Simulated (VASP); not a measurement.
# GW-BSE spectrum of NaCl, part 3 of 4

Wanted: the lowest vertical excitons of NaCl and its absorption. The cell is of the rock-salt type, one of the forms listed for this formula. The start is a cell from a database of measured crystal structures.

VASP 6.6.1, plane waves and PAW; the level of theory is named at each step.

So far, quasiparticle gap on the mesh (eV): step 4 (G0W0) 7.89.

The database entry behind the starting cell differs from later determinations by our own check (an axis about 0.4 % short against later determinations), so it need not match the best structure at ambient conditions.

### Step 5. BSE, Tamm-Dancoff

This step: BSE on G0W0 on PBE; plane waves and PAW (Cl_GW, Na_sv_GW) (VASP 6.6.1).

The Bethe-Salpeter equation adds the screened attraction of electron and hole to the quasiparticle pairs; ANTIRES = 0 leaves out the coupling to antiresonant pairs.

Contents of INCAR:

```
SYSTEM = NaCl
PREC = Accurate
ENCUT = 400
ISMEAR = 0
SIGMA = 0.01
LREAL = .FALSE.
GGA = PE
NBANDS = 104
ALGO = BSE
NBANDSO = 3
NBANDSV = 4
OMEGAMAX = 25
NEDOS = 1000
CSHIFT = 0.1
PRECFOCK = Fast
LWAVE = .FALSE.
LCHARG = .FALSE.
ENCUTGW = 100
ANTIRES = 0
```

Contents of POSCAR:

```
NaCl
1.0
    0.0000000000      2.8100000000      2.8100000000
    2.8100000000      0.0000000000      2.8100000000
    2.8100000000      2.8100000000      0.0000000000
Cl Na
1 1
Direct
    0.5000000000      0.5000000000      0.5000000000
    0.0000000000      0.0000000000      0.0000000000
```

Contents of KPOINTS:

```
Automatic mesh
0
Gamma
10 10 10
0 0 0
```

The projector-augmented-wave data sets are Cl_GW and Na_sv_GW (PBE family, release 64).

Started as:

```
> mpirun -np 8 vasp_std
```

Log:

```text
[banner, memory and clock lines left out]
running    8 mpi-ranks, on    1 nodes
 distrk:  each k-point on    8 cores,    1 groups
 distr:  one band on    1 cores,    8 groups

 POSCAR found type information on POSCAR ClNa
 POSCAR found :  2 types and       2 ions
|                                                                             |
|           W    W    AA    RRRRR   N    N  II  N    N   GGGG   !!!           |
|           W    W   A  A   R    R  NN   N  II  NN   N  G    G  !!!           |
|           W    W  A    A  R    R  N N  N  II  N N  N  G       !!!           |
|           W WW W  AAAAAA  RRRRR   N  N N  II  N  N N  G  GGG   !            |
|           WW  WW  A    A  R   R   N   NN  II  N   NN  G    G                |
|           W    W  A    A  R    R  N    N  II  N    N   GGGG   !!!           |
|                                                                             |
|     For optimal performance we recommend to set                             |
|       NCORE = 2 up to number-of-cores-per-socket                            |
|     NCORE specifies how many cores store one orbital (NPAR=cpu/NCORE).      |
|     This setting can greatly improve the performance of VASP for DFT.       |
|     The default, NCORE=1 might be grossly inefficient on modern             |
|     multi-core architectures or massively parallel machines. Do your [...]  |
|     Unfortunately you need to use the default for GW and RPA                |
|     calculations (for HF NCORE is supported but not extensively tested      |
|     yet).                                                                   |
|                                                                             |

|                                                                             |
|           W    W    AA    RRRRR   N    N  II  N    N   GGGG   !!!           |
|           W    W   A  A   R    R  NN   N  II  NN   N  G    G  !!!           |
|           W    W  A    A  R    R  N N  N  II  N N  N  G       !!!           |
|           W WW W  AAAAAA  RRRRR   N  N N  II  N  N N  G  GGG   !            |
|           WW  WW  A    A  R   R   N   NN  II  N   NN  G    G                |
|           W    W  A    A  R    R  N    N  II  N    N   GGGG   !!!           |
|                                                                             |
|     The default for ENCUTGWSOFT is different in this version of VASP.       |
|     please manually set ENCUTGWSOFT =100 in the INCAR file.                 |
|                                                                             |

 LDA part: xc-table for (Slater+PW92), standard interpolation
 found WAVECAR, reading the header
 POSCAR, INCAR and KPOINTS ok, starting setup
 FFT: planning ... GRIDC
 FFT: planning ... GRID_SOFT
 FFT: planning ... GRID
 reading WAVECAR
 the WAVECAR file was read successfully
 initial charge from wavefunction
 available memory per node:     41.91 GB, setting MAXMEM to     42915

 The Fermi energy was updated, please check that it is located mid-gap
 values below the HOMO (VB) or above the LUMO (CB) will cause erroneous energies
 E-fermi :   1.2810

 the WAVEDER file was read successfully
 responsefunction array rank=     120

 min. memory requirement per mpi rank    486.8 MB, per node   3894.5 MB

 Doing            0  frequencies on each core in blocks of            0
 Found all WFULLXXXX.tmp files
 reading now WFULL0001.tmp
 reading now WFULL0002.tmp
 reading now WFULL0003.tmp
 reading now WFULL0004.tmp
 reading now WFULL0005.tmp
 reading now WFULL0006.tmp
 reading now WFULL0007.tmp
 reading now WFULL0008.tmp
 reading now WFULL0009.tmp
 reading now WFULL0010.tmp
 reading now WFULL0011.tmp
 reading now WFULL0012.tmp
 reading now WFULL0013.tmp
 reading now WFULL0014.tmp
 reading now WFULL0015.tmp
 reading now WFULL0016.tmp
 reading now WFULL0017.tmp
 reading now WFULL0018.tmp
 reading now WFULL0019.tmp
 reading now WFULL0020.tmp
 reading now WFULL0021.tmp
 reading now WFULL0022.tmp
 reading now WFULL0023.tmp
 reading now WFULL0024.tmp
 reading now WFULL0025.tmp
 reading now WFULL0026.tmp
 reading now WFULL0027.tmp
 reading now WFULL0028.tmp
 reading now WFULL0029.tmp
 reading now WFULL0030.tmp
 reading now WFULL0031.tmp
 reading now WFULL0032.tmp
 reading now WFULL0033.tmp
 reading now WFULL0034.tmp
 reading now WFULL0035.tmp
 reading now WFULL0036.tmp
 reading now WFULL0037.tmp
 reading now WFULL0038.tmp
 reading now WFULL0039.tmp
 reading now WFULL0040.tmp
 reading now WFULL0041.tmp
 reading now WFULL0042.tmp
 reading now WFULL0043.tmp
 reading now WFULL0044.tmp
 reading now WFULL0045.tmp
 reading now WFULL0046.tmp
 reading now WFULL0047.tmp
 parallelization over k-points
 Using distributed matrix
 Using distributed eigensolver
 allocating two-electron 4 orbital integral table    3    4    3    4
 BSE setting up matrix
 available memory per node:     40.97 GB, setting MAXMEM to     41958
 Calculate matrix elements of the BSE Hamiltonian:
 Workload is divided into blocks of two-electron 4 orbital integrals computed in
  parallel.
 Each block/integral has dimensions  of (   3,   4,   3,   4) orbitals
 Total number of blocks/integrals:               500500
 Number of spins:                                     1
 Number of kpoints:                                1000
 Spin channel:                                        1
  Number of blocks of unoccupied bands:               1
  Number of blocks of occupied bands:                 1
 Number of rows/columns of blocks:                 1000

                                                        Time (sec)
               Integrals                 Ranks       Real         CPU
  [         1 -       8000/    500500]     8         3.95        0.00
  [      8001 -      16000/    500500]     8         7.77        0.00
  [     16001 -      24000/    500500]     8        11.78        0.00
  [     24001 -      32000/    500500]     8        15.24        0.00
  [     32001 -      40000/    500500]     8        18.61        0.00
  [     40001 -      48000/    500500]     8        22.18        0.00
  [     48001 -      56000/    500500]     8        25.76        0.00
  [     56001 -      64000/    500500]     8        29.47        0.00
  [     64001 -      72000/    500500]     8        33.34        0.00
  [     72001 -      80000/    500500]     8        36.97        0.00
  [     80001 -      88000/    500500]     8        40.23        0.00
  [     88001 -      96000/    500500]     8        44.16        0.00
  [     96001 -     104000/    500500]     8        47.97        0.00
  [    104001 -     112000/    500500]     8        51.60        0.00
  [    112001 -     120000/    500500]     8        55.23        0.00
  [    120001 -     128000/    500500]     8        58.77        0.00
  [    128001 -     136000/    500500]     8        62.44        0.00
  [    136001 -     144000/    500500]     8        66.49        0.00
  [    144001 -     152000/    500500]     8        70.50        0.00
  [    152001 -     160000/    500500]     8        74.35        0.00
  [    160001 -     168000/    500500]     8        77.92        0.00
  [    168001 -     176000/    500500]     8        81.42        0.00
  [    176001 -     184000/    500500]     8        85.10        0.00
  [    184001 -     192000/    500500]     8        88.77        0.00
  [    192001 -     200000/    500500]     8        92.11        0.00
  [    200001 -     208000/    500500]     8        95.45        0.00
  [    208001 -     216000/    500500]     8        98.55        0.00
  [    216001 -     224000/    500500]     8       101.67        0.00
  [    224001 -     232000/    500500]     8       104.87        0.00
  [    232001 -     240000/    500500]     8       108.00        0.00
  [    240001 -     248000/    500500]     8       110.86        0.00
  [    248001 -     256000/    500500]     8       113.85        0.00
  [    256001 -     264000/    500500]     8       116.85        0.00
  [    264001 -     272000/    500500]     8       119.81        0.00
  [    272001 -     280000/    500500]     8       122.75        0.00
  [    280001 -     288000/    500500]     8       125.86        0.00
  [    288001 -     296000/    500500]     8       129.20        0.00
  [    296001 -     304000/    500500]     8       132.43        0.00
  [    304001 -     312000/    500500]     8       135.34        0.00
  [    312001 -     320000/    500500]     8       138.25        0.00
  [    320001 -     328000/    500500]     8       141.22        0.00
  [    328001 -     336000/    500500]     8       144.29        0.00
  [    336001 -     344000/    500500]     8       147.21        0.00
  [    344001 -     352000/    500500]     8       150.20        0.00
  [    352001 -     360000/    500500]     8       153.36        0.00
  [    360001 -     368000/    500500]     8       156.63        0.00
  [    368001 -     376000/    500500]     8       159.72        0.00
  [    376001 -     384000/    500500]     8       163.12        0.00
  [    384001 -     392000/    500500]     8       166.08        0.00
  [    392001 -     400000/    500500]     8       169.14        0.00
  [    400001 -     408000/    500500]     8       172.09        0.00
  [    408001 -     416000/    500500]     8       175.34        0.00
  [    416001 -     424000/    500500]     8       178.35        0.00
  [    424001 -     432000/    500500]     8       181.52        0.00
  [    432001 -     440000/    500500]     8       185.04        0.00
  [    440001 -     448000/    500500]     8       188.40        0.00
  [    448001 -     456000/    500500]     8       191.64        0.00
  [    456001 -     464000/    500500]     8       194.96        0.00
  [    464001 -     472000/    500500]     8       198.29        0.00
  [    472001 -     480000/    500500]     8       201.54        0.00
  [    480001 -     488000/    500500]     8       204.73        0.00
  [    488001 -     496000/    500500]     8       208.22        0.00
  [    496001 -     500000/    500500]     8       209.91        0.00
  [    500001 -     500500/    500500]     8       210.28        0.00

 BSE redistributing all elements
 BSE diagonalizing matrix PDSYEVX_ZHEEVX_DESC
 BSE calculating oscillator strength
```

The job ended after 9.2 min (8 MPI ranks of Intel Xeon 6975P-C (Granite Rapids), shared host; peak memory 11 GiB; 72 min of CPU time).

Parts of OUTCAR (step 5):

```text
   NELECT =      16.0000    total number of electrons

 E-fermi :   1.2810

[... 8 parts as in an earlier step ...]

[... 2 further parts left out ...]
```

Numbers from this step:

| Property | Result |
| --- | --- |
| lowest excitation | 7.065 eV |
| direct gap less the lowest excitation | 0.8236 eV |

The imaginary dielectric function, xx has structure finer than the step of the table below, so its rows give means over 0.5 eV, whole bins alone (the curve runs from 0 to 25 eV). Peaks (eV: height): 7.06: 9.35, 8.13: 3.65, 8.88: 4.63, 10.34: 6.62, 11.34: 3.25, 12.76: 3.79.

From 3 filled and 4 empty bands alone, without any pair above OMEGAMAX = 25 eV, so strength is missing wherever others contribute; lines are broadened by CSHIFT, which also makes the tail under the first line. The imaginary dielectric function, xx by photon energy; means over each step:

```
photon energy (eV)  imaginary dielectric function, xx
               0.5                            0.00162
               1.0                            0.00329
               1.5                            0.00511
               2.0                            0.00721
               2.5                            0.00969
               3.0                             0.0127
               3.5                             0.0167
               4.0                             0.0221
               4.5                             0.0302
               5.0                             0.0433
               5.5                             0.0680
               6.0                              0.129
               6.5                              0.420
               7.0                               4.48
               7.5                               1.93
               8.0                               2.54
               8.5                               2.04
               9.0                               2.73
               9.5                               1.70
              10.0                               2.55
              10.5                               4.23
              11.0                               2.56
              11.5                               2.61
              12.0                               2.08
              12.5                               3.01
              13.0                               2.69
              13.5                               1.96
              14.0                               1.42
              14.5                               1.34
              15.0                              0.953
              15.5                              0.531
              16.0                              0.338
              16.5                              0.188
              17.0                             0.0809
              17.5                             0.0698
              18.0                             0.0251
              18.5                             0.0208
              19.0                             0.0146
              19.5                             0.0112
              20.0                            0.00951
              20.5                            0.00819
              21.0                            0.00714
              21.5                            0.00629
              22.0                            0.00560
              22.5                            0.00501
              23.0                            0.00453
              23.5                            0.00411
              24.0                            0.00373
              24.5                            0.00339
```

Some of the lowest 40 states alone, with states under 2.5 meV apart joined, scaled to the strongest line shown. Lines of the exciton spectrum (strongest = 100):

```
position (eV)  lines merged  oscillator strength
        7.065             3                  100
        7.498             3                   22
        7.706             3                  0.0
        7.729             2                  0.0
        7.775             3                  0.0
        7.815             5                  0.0
        7.909             3                   10
        7.927             3                  0.0
        7.963             7                  0.0
        8.040             3                  3.7
        8.060             1                  0.0
```

The lowest excitation lies at 7.065 eV, -824 meV against the direct gap of these orbitals. No second mesh in this session tests these energies, peaks and heights.

### Correction: the frequency grid was too coarse

The run discussed here is from an earlier part, so its input isn't shown above.

VASP gave no warning about it, but the frequency grid of the G0W0 run is coarse. With NOMEGA = 48 and the range left to VASP, the grid reaches 171 eV, and near 10 eV its points lie 1.50 eV apart. Unless CSHIFT is set, fewer frequencies also mean a wider broadening of the response, and a wide broadening shifts the quasiparticle levels.

The rerun takes more frequencies, sets the end of the grid's dense part (OMEGAMAX), and fixes CSHIFT so that grid and broadening can be tested one at a time. After a fresh ground state and empty bands, the GW step runs with these changes:

```diff
-NOMEGA = 48
+NOMEGA = 384
+MAXMEM = 1400
+OMEGAMAX = 30
+CSHIFT = 0.2
```

MAXMEM only caps each rank's memory. Started by `mpirun -np 13 vasp_std`, it gives these band edges in OUTCAR:

```text
 k-point   1 :       0.0000    0.0000    0.0000
  band No.  KS-energies  QP-energies   sigma(KS)   V_xc(KS)     V^pw_x(r,r')   Z            occupation Imag(sigma)
    ...
      8      -0.8754      -2.6510     -16.7592     -14.5356     -18.8561       0.7985       2.0000       0.0240
      9       4.2803       5.1917      -7.1051      -8.1647      -4.1364       0.8602       0.0000      -0.0307
```

One finer run alone wouldn't show convergence, so it is part of a series:

| run | NOMEGA | OMEGAMAX (eV) | CSHIFT (eV) | spacing near 10 eV (eV) | gap (eV) | wall time |
| --- | --- | --- | --- | --- | --- | --- |
| first run | 48 | default | default | 1.50 | 7.888 | 18 min |
| the same again | 48 | default | default | 1.50 | 7.888 | 20 min |
| test | 192 | 30 | 0.4 | 0.29 | 7.846 | 19 min |
| test | 192 | 30 | 0.2 | 0.29 | 7.844 | 18 min |
| rerun | 384 | 30 | 0.2 | 0.15 | 7.843 | 19 min |

Doubling the grid from 192 to 384 points moves the gap by 1 meV. Halving the broadening from 0.4 to 0.2 eV moves it by 2 meV. So the frequency integration is now good to about 0.02 eV. The first run was on 8 MPI ranks of Intel Xeon 6975P-C (Granite Rapids), shared host. The new runs used another build of VASP 6.6.1, on 13 MPI ranks of AMD EPYC (Zen 4) in a virtual machine, shared host.

The Bethe-Salpeter steps read the quasiparticle levels and the screening, so they were run again on the new ones:

| step | lowest excitation, first (eV) | rerun (eV) | below the direct gap, first (eV) | below it, rerun (eV) | wall time |
| --- | --- | --- | --- | --- | --- |
| BSE, Tamm-Dancoff | 7.065 | 7.023 | 0.824 | 0.819 | 9.2 min → 6.7 min |

The quasiparticle gap on this mesh is 7.84 eV, not 7.89 eV: the first grid put it 0.05 eV too high. Any other number above that rests on the quasiparticle levels is still that of the coarse grid. The reruns keep the bands, response cutoff and k mesh of the first, so they say nothing about convergence in those.

[end of part 3 of 4]

[Lines on the potential files, build, host, timing and source positions are cut from VASP's logs without a mark.]

[Logs are printed without paths, hosts, clocks, repeated set-up lines and the standing remarks that a program may print on its own settings, such as how far it seeks lower states.]

[Hosts, paths, dates, database ids (printed as entryN), source tags and the programs' standing remarks are cut or masked in the printed files.]

[Pressures printed for these runs are not shown converged in the cutoff: they can be off by several GPa and have the wrong sign.]

[In band tables of VASP the shares of atoms and orbitals are scaled to a sum of 1 inside the atoms' spheres.]
